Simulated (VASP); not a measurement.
# Nb3B5 (P1) in VASP: relaxation of cell and atoms with PBE

Aim: the relaxation of cell and atoms of Nb3B5 with PBE.

Everything below comes from runs of VASP 6.6.1. Logs are shortened: lines on timing, memory, paths and dates and some standing lists are left out, and cuts for length are marked.

### 1 The structure

The typed cell holds 8 atoms: a = 3.131 Å, b = 3.156 Å, c = 9.499 Å, α = 90.90°, β = 88.79°, γ = 120.49°.

The cell was built by a generator and needn't be a form met in nature.

### 2 Relaxation of cell and atoms, PBE

The input, INCAR:

```
PREC = Normal ; ENCUT = 520
EDIFF = 1E-5 ; ISMEAR = 0
SIGMA = 0.15 ; LREAL = Auto
LASPH = True ; NELM = 80
ALGO = Fast ; ISIF = 3
LWAVE = False ; LCHARG = False
GGA = PE ; IBRION = 2
NSW = 110 ; EDIFFG = -0.03
ISYM = 0 ; KPAR = 2
```

The input, KPOINTS:

```
regular mesh
0
Gamma
  8 8 3
```

The input, POSCAR:

```
Nb3B5
1.0
    3.1306907700     -0.0206157600      0.0327287600
   -1.5831991600      2.7301791200     -0.0243775600
    0.1010860300     -0.0285782400      9.4988550500
Nb B
3 5
Direct
    0.9913976100      0.0797037500      0.1562741000
    0.0148155100      0.0229991800      0.8217054900
    0.0091652500      0.0119303600      0.4976397000
    0.2986733300      0.6763752900      0.0091837000
    0.3240461700      0.6996097200      0.3309050700
    0.7067513600      0.3656266800      0.3109115600
    0.3599925500      0.6999355400      0.6529255600
    0.6307633000      0.3400976800      0.6880679200
```

Potentials or basis: VASP PAW PBE potentials, release 64 (Nb_sv, B).

The run is started by

```console
> cat potpaw_PBE.64/Nb_sv/POTCAR potpaw_PBE.64/B/POTCAR > POTCAR
> mpirun -np 2 vasp_std > vasp.out
```

OUTCAR:

```text
PREC = Normal
   ENCUT = 520
   EDIFF = 1E-5
   ISMEAR = 0
   LREAL = Auto
   LASPH = True
   NELM = 80
   ISIF = 3
   GGA = PE
   IBRION = 2
   NSW = 110
   EDIFFG = -0.03
   ISYM = 0

 ion  position               nearest neighbor table
   1  0.991  0.080  0.156-   6 2.12   4 2.15   4 2.36   5 2.36   4 2.37   5 2.44   6 2.46   6 2.46
                             5 2.58
   2  0.015  0.023  0.822-   8 2.08   8 2.25   8 2.32   7 2.40   7 2.40   7 2.45   4 2.50   4 2.51
                             4 2.61
   3  0.009  0.012  0.498-   7 2.27   5 2.31   7 2.36   7 2.38   5 2.46   5 2.46   8 2.49   6 2.49
                             6 2.55   6 2.57   8 2.58
   4  0.299  0.676  0.009-   1 2.15   1 2.36   1 2.37   2 2.50   2 2.51   2 2.61
   5  0.324  0.700  0.331-   6 1.68   6 1.83   6 1.96   3 2.31   1 2.36   1 2.44   3 2.46   3 2.46
                             1 2.58
   6  0.707  0.366  0.311-   5 1.68   5 1.83   5 1.96   1 2.12   1 2.46   1 2.46   3 2.49   3 2.55
                             3 2.57
   7  0.360  0.700  0.653-   8 1.77   8 1.78   8 1.99   3 2.27   3 2.36   3 2.38   2 2.40   2 2.40
                             2 2.45
   8  0.631  0.340  0.688-   7 1.77   7 1.78   7 1.99   2 2.08   2 2.25   2 2.32   3 2.49   3 2.58

IMPORTANT INFORMATION: All symmetrisations will be switched off!
NOSYMM: (Re-)initialisation of all symmetry stuff for point group C_1.

----------------------------------------------------------------------------------------

                                     Primitive cell

  volume of cell :      80.8703

  direct lattice vectors                    reciprocal lattice vectors
     3.130690770 -0.020615760  0.032728760     0.320672503  0.185928784 -0.002853185
    -1.583199160  2.730179120 -0.024377560     0.002409918  0.367683466  0.001080566
     0.101086030 -0.028578240  9.498855050    -0.001098708  0.000302985  0.105288450

  length of vectors
     3.130929715  3.156103907  9.499435897     0.370686535  0.367692951  0.105294618

  position of ions in fractional coordinates (direct lattice)
     0.991397610  0.079703750  0.156274100
     0.014815510  0.022999180  0.821705490
     0.009165250  0.011930360  0.497639700
     0.298673330  0.676375290  0.009183700
     0.324046170  0.699609720  0.330905070
     0.706751360  0.365626680  0.310911560
     0.359992550  0.699935540  0.652925560
     0.630763300  0.340097680  0.688067920

  ion indices of the primitive-cell ions
   primitive index   ion index
                 1           1
                 2           2
                 3           3
                 4           4
                 5           5
                 6           6
                 7           7
                 8           8

----------------------------------------------------------------------------------------

 KPOINTS: regular mesh

Automatic generation of k-mesh.
 Grid dimensions read from file:
 generate k-points for:    8    8    3

 Generating k-lattice:

  Cartesian coordinates                     Fractional coordinates (reciprocal lattice)
     0.040084063  0.023241098 -0.000356648     0.125000000  0.000000000  0.000000000
     0.000301240  0.045960433  0.000135071    -0.000000000  0.125000000 -0.000000000
    -0.000366236  0.000100995  0.035096150     0.000000000 -0.000000000  0.333333333

  Length of vectors
     0.046335817  0.045961619  0.035098206

  Shift w.r.t. Gamma in fractional coordinates (k-lattice)
     0.000000000  0.000000000  0.000000000

 Subroutine IBZKPT returns following result:
 ===========================================

 Found     98 irreducible k-points:

 Following reciprocal coordinates:
            Coordinates               Weight
  0.000000  0.000000  0.000000      1.000000
  0.125000  0.000000  0.000000      2.000000
  0.250000  0.000000  0.000000      2.000000
  0.375000  0.000000  0.000000      2.000000
  0.500000  0.000000  0.000000      1.000000
 -0.000000  0.125000 -0.000000      2.000000
[... 16 lines left out ...]
  0.125000  0.375000 -0.000000      2.000000
  0.250000  0.375000 -0.000000      2.000000
 [... further k-points ...]
   k-points           NKPTS =     98   k-points in BZ     NKDIM =     98   number of bands    NBANDS=     32
   number of dos      NEDOS =    301   number of ions     NIONS =      8
   total plane-waves  NPLWV =  17496
   dimension x,y,z NGX =    18 NGY =   18 NGZ =   54
   dimension x,y,z NGXF=    36 NGYF=   36 NGZF=  108
   ions per type =               3   5
   NGX,Y,Z   is equivalent  to a cutoff of   9.56,  9.48,  9.45 a.u.
   NGXF,Y,Z  is equivalent  to a cutoff of  19.12, 18.96, 18.90 a.u.
 SYSTEM =  unknown system
   PREC   = normal    normal or accurate (medium, high low for compatibility)
   ISTART =      0    job   : 0-new  1-cont  2-samecut
   ICHARG =      2    charge: 1-file 2-atom 10-const
   ISPIN  =      1    spin polarized calculation?
   LNONCOLLINEAR =      F non collinear calculations
   LSORBIT =      F    spin-orbit coupling
   LASPH  =      T    aspherical Exc in radial PAW
   ENCUT  =  520.0 eV  38.22 Ry    6.18 a.u.   5.82  5.87 17.66*2*pi/ulx,y,z
   NELM   =     80;   NELMIN=  2; NELMDL= -5     # of ELM steps
   EDIFF  = 0.1E-04   stopping-criterion for ELM
   LREAL  =      T    real-space projection
   EDIFFG = -.3E-01   stopping-criterion for IOM
   NSW    =    110    number of steps for IOM
   IBRION =      2    ionic relax: 0-MD 1-quasi-New 2-CG
   NFREE  =      1    steps in history (QN), initial steepest desc. (CG)
   ISIF   =      3    stress and relaxation
   ISYM   =      0    0-nonsym 1-usesym 2-fastsym
   POTIM  = 0.5000    time-step for ionic-motion
   TEBEG  =    0.0;   TEEND  =   0.0 temperature during run
   PSTRESS=    0.0 pullay stress
   NELECT =      54.0000    total number of electrons
   NUPDOWN=      -1.0000    fix difference up-down
   EMIN   =  10.00;   EMAX   =-10.00  energy-range for DOS
   EFERMI =   0.00;   METHOD = LEGACY
   ISMEAR =     0;   SIGMA  =   0.15  broadening in eV -4-tet -1-fermi 0-gaus
   EFERMI_NEDOS =   21; number of points for ismear=-14 and -15
   IALGO  =     68    algorithm
   IMIX   =      4    mixing-type and parameters
     AMIX     =   0.40;   BMIX     =  1.00
     AMIX_MAG =   1.60;   BMIX_MAG =  1.00
  volume/ion in A,a.u.               =      10.11        68.22
  Fermi-wavevector in a.u.,A,eV,Ry     =   1.430902  2.704012 27.857645  2.047479
  Thomas-Fermi vector in A             =   2.550696
   LORBIT       =      0    0 simple, 1 ext, 2 COOP (PROOUT), +10 PAW based schemes
   GGA     = PE    functional components
   LHFCALC =     F    Hartree Fock is set to
   AEXX    =    0.0000 exact exchange contribution
   IVDW    =     0    specifies the selected vdW correction
   LEPSILON=     F    determine dielectric tensor
   LRPA    =     F    only Hartree local field effects (RPA)
 conjugate gradient relaxation of ions
 non-spin polarized calculation
 RMM-DIIS sequential band-by-band and
 Gauss-broadening in eV      SIGMA  =   0.15
  energy-cutoff  :      520.00
  volume of cell :       80.87
 maximum number of plane-waves:      2195
   NGX = 11   NGY = 11   NGZ = 35

--------------------------------------- Ionic step        1  -------------------------------------------

 number of electron      54.0000000 magnetization

 Free energy of the ion-electron system (eV)
  ---------------------------------------------------
  ext. energy  EPLUGINS =         0.00000000
  ---------------------------------------------------
  free energy    TOTEN  =       -67.76990633 eV

  energy without entropy =      -67.74596597  energy(sigma->0) =      -67.75793615

------------------------ aborting loop because EDIFF is reached ----------------------------------------

  FORCE on cell =-STRESS in cart. coord.  units (eV):
  Direction    XX          YY          ZZ          XY          YZ          ZX
  --------------------------------------------------------------------------------------
  -------------------------------------------------------------------------------------
  Total        4.8295291      3.0158985      6.5733252      1.6888936      0.7083436     -5.3818904
  in kB       95.6811443     59.7500529    130.2286949     33.4598407     14.0334850   -106.6243559
  external PRESSURE =      95.2199641 kB  Pullay stress =       0.0000000 kB
[... 107 lines left out ...]
  FREE ENERGIE OF THE ION-ELECTRON SYSTEM (eV)
  ---------------------------------------------------
  free  energy   TOTEN  =       -69.0588292992 eV

  energy  without entropy=      -69.0391891205  energy(sigma->0) =      -69.04900921

[... ionic steps 4 to 12 ...]

--------------------------------------- Ionic step       13  -------------------------------------------

 number of electron      54.0000018 magnetization

------------------------ aborting loop because EDIFF is reached ----------------------------------------

  FORCE on cell =-STRESS in cart. coord.  units (eV):
  Direction    XX          YY          ZZ          XY          YZ          ZX
  --------------------------------------------------------------------------------------
  -------------------------------------------------------------------------------------
  Total       -0.2159911     -0.1918026     -0.1706000     -0.0248078     -0.0256516     -0.0615287
  in kB       -4.2542348     -3.7778088     -3.3601959     -0.4886238     -0.5052426     -1.2118903
  external PRESSURE =      -3.7974132 kB  Pullay stress =       0.0000000 kB
[... 69 lines left out ...]
  energy  without entropy=      -69.3824635120  energy(sigma->0) =      -69.39363496

--------------------------------------- Ionic step       15  -------------------------------------------

 number of electron      54.0000018 magnetization

 Free energy of the ion-electron system (eV)
  ---------------------------------------------------
  ext. energy  EPLUGINS =         0.00000000
  ---------------------------------------------------
  free energy    TOTEN  =       -69.40513441 eV

  energy without entropy =      -69.38287063  energy(sigma->0) =      -69.39400252

 E-fermi :  11.0349     XC(G=0): -12.8096

 val. band max:       11.0261349930   @ k =   0.5000   0.5000  -0.0000
 cond. band min:      11.0350849622   @ k =   0.1250  -0.1250   0.3333
 fundamental gap:      0.0089499692
 Fermi energy:        11.0349189792

 k-point     1 :       0.0000    0.0000    0.0000
  band No.  band energies     occupation
      1     -44.4599      2.00000
      2     -43.6112      2.00000
      3     -43.5845      2.00000
      4     -20.7665      2.00000
      5     -20.2159      2.00000
      6     -20.2156      2.00000
[... 829 lines left out ...]
     31      14.3982      0.00000
     32      14.5900      0.00000

 [... further k-points ...]

------------------------ aborting loop because EDIFF is reached ----------------------------------------

  FORCE on cell =-STRESS in cart. coord.  units (eV):
  Direction    XX          YY          ZZ          XY          YZ          ZX
  --------------------------------------------------------------------------------------
  -------------------------------------------------------------------------------------
  Total        0.0573447      0.0402027      0.0257338      0.0086357      0.0037946     -0.0152332
  in kB        1.1315592      0.7933030      0.5077936      0.1704042      0.0748765     -0.3005897
  external PRESSURE =       0.8108853 kB  Pullay stress =       0.0000000 kB
[... 23 lines left out ...]
  FREE ENERGIE OF THE ION-ELECTRON SYSTEM (eV)
  ---------------------------------------------------
  free  energy   TOTEN  =       -69.4051344070 eV

  energy  without entropy=      -69.3828706286  energy(sigma->0) =      -69.39400252

 reached required accuracy - stopping structural energy minimisation
```

Wall time 17 min (2 MPI ranks of Intel Xeon Platinum 8488C (Sapphire Rapids), shared host); peak memory 0.26 GiB.

What came out:

```yaml
Free_energy: -69.4051 eV
Relaxed_volume: 10.15 Å³/atom
Relaxed_cell: a = 3.122 Å, b = 3.122 Å, c = 9.620 Å, α = 90.00°, β = 89.99°, γ = 119.99°
Space_group_after_relaxing_to_0.05_Å: P-6m2 (No. 187)
Energy_gained_by_relaxing: 204.4 meV/atom
Ionic_steps: 15
Pressure_after_relaxing: 0.1 GPa
Largest_force_after_relaxing: 0.022 eV/Å
Band_gap_on_the_k_mesh: none (metal or under the smearing width)
```

Forces on the atoms (eV/Å):
```
Nb   0.003  0.000  0.022
Nb   0.000 -0.002  0.013
Nb   0.004  0.004 -0.005
B   -0.017  0.001 -0.008
B    0.003 -0.006 -0.009
B    0.002 -0.007  0.005
B    0.009  0.010 -0.001
B   -0.004 -0.001 -0.016
```

Step by step:
```
step  energy change (eV)  largest force (eV/Å)  pressure (GPa)  volume (Å³)
   1              0.0000                4.4704            9.52        80.87
   2             -1.0358                0.8360          -17.60        88.00
   3             -1.2889                0.9760          -11.58        85.51
   4             -1.4561                0.9508           10.76        78.36
   5             -1.5618                0.6169            1.29        80.95
   6             -1.6145                0.2731            0.32        81.17
   7             -1.6155                0.2363            0.21        81.20
   8             -1.5753                0.1842           -0.25        81.37
   9             -1.6284                0.1848           -0.43        81.48
  10             -1.6329                0.0961            0.05        81.22
  11             -1.6335                0.0876            0.36        81.11
  12             -1.6336                0.0932            0.50        81.07
  13             -1.6349                0.0489           -0.38        81.34
  14             -1.6349                0.0498           -0.25        81.30
  15             -1.6352                0.0220            0.08        81.19
```

Final structure:
```xyz
8
Lattice="3.1219 0.0003 -0.0004 -1.5606 2.7035 0.0004 0.0021 -0.0002 9.6197" Properties=species:S:1:pos:R:3 pbc="T T T"
Nb   -0.0439    0.0789    1.4793
Nb   -0.0416    0.0763    8.0612
Nb   -0.0434    0.0773    4.7713
B    -0.0396    1.8797    9.5811
B    -0.0435    1.8814    3.1321
B     1.5172    0.9802    3.0755
B    -0.0429    1.8784    6.4110
B     1.5184    0.9777    6.4658
```

The «fundamental gap» in VASP's log is the distance between the sampled levels on either side of the Fermi energy, which even a metal has on a finite mesh.

Follow-up:

There is a warning in the output of the VASP run above:

```
You have a (more or less) 'small supercell' and for smaller cells
it is recommended to use the reciprocal-space projection scheme!
The real-space optimization is not efficient for small cells and it
is also less accurate ...
Therefore, set LREAL=.FALSE. in the INCAR file.
```

LREAL = Auto evaluates the projectors on a real-space grid. That approximation is meant to save time in large cells, and LREAL = .FALSE. avoids its error.

So the calculation was run again with this line in the INCAR, all else as before:

```
LREAL = .FALSE.
```

The warning no longer appears.

|  | first run | second run |
| --- | --- | --- |
| energy per atom, σ → 0 (eV) | -8.6743 | -8.6741 |
| relaxed volume per atom (Å³) | 10.15 | 10.16 |
| relaxed length of the first cell vector (Å) | 3.122 | 3.123 |
| relaxed length of the third cell vector (Å) | 9.620 | 9.622 |

Here the values hardly move, which could only be known by checking.

Both runs used VASP 6.6.1, the later one in a build with local bug fixes. The second took 16 min on one core of an Intel Xeon 6975P-C, on a shared host.
